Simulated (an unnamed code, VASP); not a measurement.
# Al (Aluminum) in two plane-wave programs, part 3 of 3

Aim: how closely do two programs agree when they are given the same cell, functional and k mesh? The cell is taken from a series of runs on this material, whose earlier steps may have relaxed, scaled, displaced or heated it; both programs get it as it stands.

VASP 6.6.1 and the unnamed code.

So far: The structure; VASP: elastic constants, LDA, pair 1; the unnamed code: elastic constants, LDA, pair 1; Differences; the unnamed code: elastic constants, LDA, pair 2; VASP: elastic constants, LDA, pair 2.

## Step 8: VASP: elastic constants, BLYP

Level of this step: BLYP; plane waves and PAW (Al) (VASP).

Elastic constants are differences of stresses under small strains, so they test the stress and the mesh. The cell compared in this pair holds 17.40 Å³, against 16.83 Å³ for the pair before.

Contents of INCAR:

```
SYSTEM = Al
PREC = Accurate
ENCUT = 500
EDIFF = 1E-08
NELM = 120
ISMEAR = 1
SIGMA = 0.25
LREAL = .FALSE.
ALGO = Normal
GGA = B5
ALDAX = 1
AGGAX = 1
AGGAC = 1
ALDAC = 0
NBANDS = 7
LORBIT = 11
LWAVE = .FALSE.
LCHARG = .FALSE.
ISIF = 3
IBRION = 6
NFREE = 2
POTIM = 0.015
NSW = 1
LASPH = .TRUE.
GGA_COMPAT = .FALSE.
KPAR = 2
```

Contents of POSCAR:

```
Al
1.0
    0.0000000000      2.0566901667      2.0566901667
    2.0566901667      0.0000000000      2.0566901667
    2.0566901667      2.0566901667      0.0000000000
Al
1
Direct
    0.0000000000      0.0000000000      0.0000000000
```

Contents of KPOINTS:

```
Automatic mesh
0
Gamma
34 34 34
0 0 0
```

PAW data sets: Al (PBE family, release 64).

On the command line:

```console
> mpirun -np 2 vasp_std
```

Numbers of over 12 decimals in the logs are rounded to 6 here.

Output:

```text
[banner, memory and clock lines left out]
running    2 mpi-ranks, on    1 nodes
[...]
|                                                                             |
|               ----> ADVICE to this user running VASP <----                  |
|                                                                             |
|     You enforced a specific xc type in the INCAR file but a different       |
|     [... a line on the potential file left out ...]
|     I HOPE YOU KNOW WHAT YOU ARE DOING!                                     |
|                                                                             |

 LDA part: xc-table for (Slater(with rela. corr.)+VWN5), standard interpolation
 POSCAR, INCAR and KPOINTS ok, starting setup
[...]
entering main loop
       N       E                     dE             d eps       ncg     rms          rms(c)
DAV:   1    -0.121119090416E+01   -0.12112E+01   -0.80466E+02 14959   0.222E+02
DAV:   2    -0.269302957048E+01   -0.14818E+01   -0.14137E+01 20062   0.206E+01
[...]
DAV:  10    -0.270381838472E+01    0.22438E-06   -0.10074E-07 23422   0.230E-03    0.480E-04
DAV:  11    -0.270381834906E+01    0.35661E-07   -0.65544E-09 17633   0.527E-04    0.235E-04
DAV:  12    -0.270381834477E+01    0.42901E-08   -0.21803E-10 11711   0.130E-04
   1 F= -.27038183E+01 E0= -.27036437E+01  d E =-.524049E-03
[... from here on, the cycles between the ionic steps are left out ...]
   2 F= -.27031489E+01 E0= -.27030327E+01  d E =-.348647E-03
   3 F= -.27027726E+01 E0= -.27026414E+01  d E =-.393530E-03
   4 F= -.27031489E+01 E0= -.27030327E+01  d E =-.348648E-03
   5 F= -.27027726E+01 E0= -.27026414E+01  d E =-.393530E-03
   6 F= -.27031489E+01 E0= -.27030327E+01  d E =-.348648E-03
   7 F= -.27027726E+01 E0= -.27026414E+01  d E =-.393530E-03
   8 F= -.27037579E+01 E0= -.27036317E+01  d E =-.378486E-03
   9 F= -.27037579E+01 E0= -.27036317E+01  d E =-.378486E-03
  10 F= -.27037579E+01 E0= -.27036317E+01  d E =-.378482E-03
  11 F= -.27037579E+01 E0= -.27036317E+01  d E =-.378486E-03
  12 F= -.27037579E+01 E0= -.27036317E+01  d E =-.378485E-03
  13 F= -.27037579E+01 E0= -.27036317E+01  d E =-.378486E-03
  14 F= -.27038184E+01 E0= -.27036437E+01  d E =-.524048E-03
  15 F= -.27038184E+01 E0= -.27036437E+01  d E =-.524047E-03
 Finite differences progress:
  Degree of freedom:   7/  7
  Displacement:        2/  2
  Total:              14/ 14
```

Hardware: 2 MPI ranks of Intel Xeon Platinum 8488C (Sapphire Rapids), shared host.

OUTCAR, selected parts (step 8):

```text
  Total        0.0091206      0.0091206      0.0091206      0.0000000     -0.0000000     -0.0000000
  in kB        0.8398423      0.8398423      0.8398423      0.0000000     -0.0000000     -0.0000000
  external PRESSURE =       0.8398423 kB  Pullay stress =       0.0000000 kB

 POSITION                                       TOTAL-FORCE (eV/Angst)
 -----------------------------------------------------------------------------------
     -0.01500      0.00000      0.00000         0.000000      0.000000      0.000000
 -----------------------------------------------------------------------------------
    total drift:                               -0.000000     -0.000000     -0.000000

  FREE ENERGIE OF THE ION-ELECTRON SYSTEM (eV)
  ---------------------------------------------------
  free  energy   TOTEN  =        -2.7038183569 eV

  energy  without entropy=       -2.7032943094  energy(sigma->0) =       -2.70364367

[... 3 further parts left out ...]
[key lines of the parts left out:]
E-fermi :   7.9338
```

The PAW data sets were made with PBE, which is usual practice but a small mismatch for other functionals.

Levels, forces or a CONTCAR printed for this step are those of its last displaced cell, not of the structure at rest.

## Step 9: unnamed code: elastic constants, BLYP

The same cell, functional (in two slightly different forms), mesh and smearing now go to the unnamed code, which takes its cutoff from its data sets.

The cell is taken from a series of runs on this material, whose earlier steps may have relaxed, scaled, displaced or heated it; both programs get it as it stands.

Contents of input.yaml:

```yaml
crystal:
  lattice:
    - [0.0, 2.0566901667, 2.0566901667]
    - [2.0566901667, 0.0, 2.0566901667]
    - [2.0566901667, 2.0566901667, 0.0]
  atoms:
    - { symbol: Al, position: [0.0, 0.0, 0.0] }
kpoints:
  mp_grid: { grid: [34, 34, 34] }
hamiltonian:
  xc: blyp
scf:
  occupations: { method: methfessel_paxton, width: 0.25 }
output:
  forces: true
  stress: true
  eigenvalues: true
elastic:
  mode: relaxed_ion
  stencil: two_point
  amplitude: 0.01
```

On the command line:

```console
> dft run input.yaml --threads 12 --pin off --max-ram 8192MiB --backend cpu --events-out ev --progress --plain --runs-dir out
```

Output:

```text
[...]
Crystal: 1 atoms, lattice volume = 17.399 Å³
Basis set: ecut = 420 eV, 331 PW (Γ), exchange–correlation on 40×40×40 points (8 copies of the dense FFT grid, shifted against one another)
Bands: 6, of which v1, the nominal top of the filled ones, is band 2 counted from 1 (1 counted from 0)
Symmetry: 48 space group operations
[...]
k-points: 1059 of 39304
[...]
1.000e-2       0.6611        -540.5008723       5  287017    354   relax 0 steps, max|allowed force component| 0.00e0 eV/Å
[...]
δ    σ_23 (GPa)             F (eV)   n_scf  n_hpsi   n_pw
    -1.000e-2      -0.0471        -540.5012110       7  602511    350   relax 0 steps, max|allowed force component| 0.00e0 eV/Å
     1.000e-2       0.0471        -540.5012110       5  573321    350   relax 0 steps, max|allowed force component| 0.00e0 eV/Å
[key lines of the parts left out:]
SCF converged after 6 iterations
Free energy (F): -540.501233 eV
Fermi energy:    7.868283 eV
P = ⅓ Tr σ = 0.0010 GPa (0.010 kbar)
```

The job ended after 39 s (12 threads of Intel Xeon at 2.60GHz (Ice Lake), shared host; peak memory 1.2 GiB).

## Step 10: Side by side

What differs besides the data sets and the points named for the pairs above, as far as they apply: the unnamed code makes its cores anew for this functional, VASP keeps those of its PBE data sets. Total energies have different zeros and are not compared.

The two programs side by side:

```tsv
quantity	unnamed code	VASP	difference
C11 (GPa)	69.8	71.0	-1.77 %
C22 (GPa)	69.8	71.0	-1.77 %
C33 (GPa)	69.8	71.0	-1.77 %
C12 (GPa)	48.7	48.7	+0.00 %
C13 (GPa)	48.7	48.7	+0.00 %
C23 (GPa)	48.7	48.7	+0.00 %
C44 (GPa)	4.7	6.3	-24.92 %
C55 (GPa)	4.7	6.3	-24.92 %
C66 (GPa)	4.7	6.3	-24.92 %
```

## Step 11: Summary of results

| Item | Value |
| --- | --- |
| difference in C11 (elastic constants, LDA, pair 1) | 32 % |
| difference in C44 (elastic constants, LDA, pair 2) | -1.2 % |
| difference in C44 (elastic constants, BLYP) | -25 % |

The difference in C11 is 32 % (elastic constants, LDA, pair 1), beyond the 5 % picked in this series as the mark of a large difference. What causes the difference of the elastic constants, LDA, pair 1 pair stays open here. How closely two codes agree says nothing of how well the functional describes the real material.

## Rerun: too coarse a k mesh for elastic constants

This part doesn't show the input or log of the run discussed here.

The elastic constants of VASP's elastic run of Al at LDA with ISMEAR = 1 come from a 4×4×4 mesh. They are small differences of stresses, which magnify any error of sampling. Where there is no gap, a strain also moves states across the Fermi level, and with few k points each crossing weighs heavily, so the shear constants above all can be far off. VASP doesn't warn of that. The tensor has a negative eigenvalue, which would make the crystal mechanically unstable.

Below, "first run" is VASP's elastic run of Al at LDA with ISMEAR = 1, whose input and log are not printed here. The reruns have denser meshes.

The rerun's KPOINTS:

```
Automatic mesh
0
Gamma
56 56 56
0 0 0
```

The runs side by side:

| run | k mesh | C11 (GPa) | C12 (GPa) | C44 (GPa) |
| --- | --- | --- | --- | --- |
| first run | 4×4×4 | -95.3 | 181.1 | -590.9 |
| the same again | 4×4×4 | -95.3 | 181.1 | -590.9 |
| test | 14×14×14 | 114.0 | 62.4 | -4.5 |
| test | 20×20×20 | 94.2 | 74.0 | 32.9 |
| test | 24×24×24 | 101.6 | 70.1 | 15.7 |
| test | 28×28×28 | 105.0 | 69.1 | 25.5 |
| test | 34×34×34 | 109.7 | 66.8 | 27.7 |
| test | 40×40×40 | 119.5 | 62.2 | 36.0 |
| test | 46×46×46 | 118.9 | 62.5 | 35.8 |
| rerun | 56×56×56 | 117.4 | 63.2 | 34.4 |

The last three rows agree within 2.1 GPa, though the series still drifts, so more may remain. The first run was on 2 MPI ranks of Intel Xeon Platinum 8488C (Sapphire Rapids), shared host. The later ones used another build of VASP 6.6.1, on AMD EPYC (Zen 3, Zen 4 and Zen 5) in virtual machines on shared hosts, so their times compare only roughly.

C11 goes from -95.3 to 117.4 GPa, C12 goes from 181.1 to 63.2 GPa and C44 goes from -590.9 to 34.4 GPa. The rerun's tensor is that of a stable crystal, so the instability came from the set-up. The first constants are no properties of Al. The unnamed code's run of that pair had the same setting and wasn't repeated, so the pair only shows how the two programs differ on such a set-up. The constants that this study has on 28×28×28 and 34×34×34 are from a coarser mesh than the series needed too, and shouldn't be taken as converged.

[Lines on the potential files, build, host, timing and source positions are cut from VASP's logs without a mark.]

[Logs are printed without paths, hosts, clocks, repeated set-up lines and the standing remarks that a program may print on its own settings, such as how far it seeks lower states.]

[Hosts, paths, dates, database ids (printed as entryN), source tags and the programs' standing remarks are cut or masked in the printed files.]

[VASP runs that did not converge can be left out without a line of their own.]
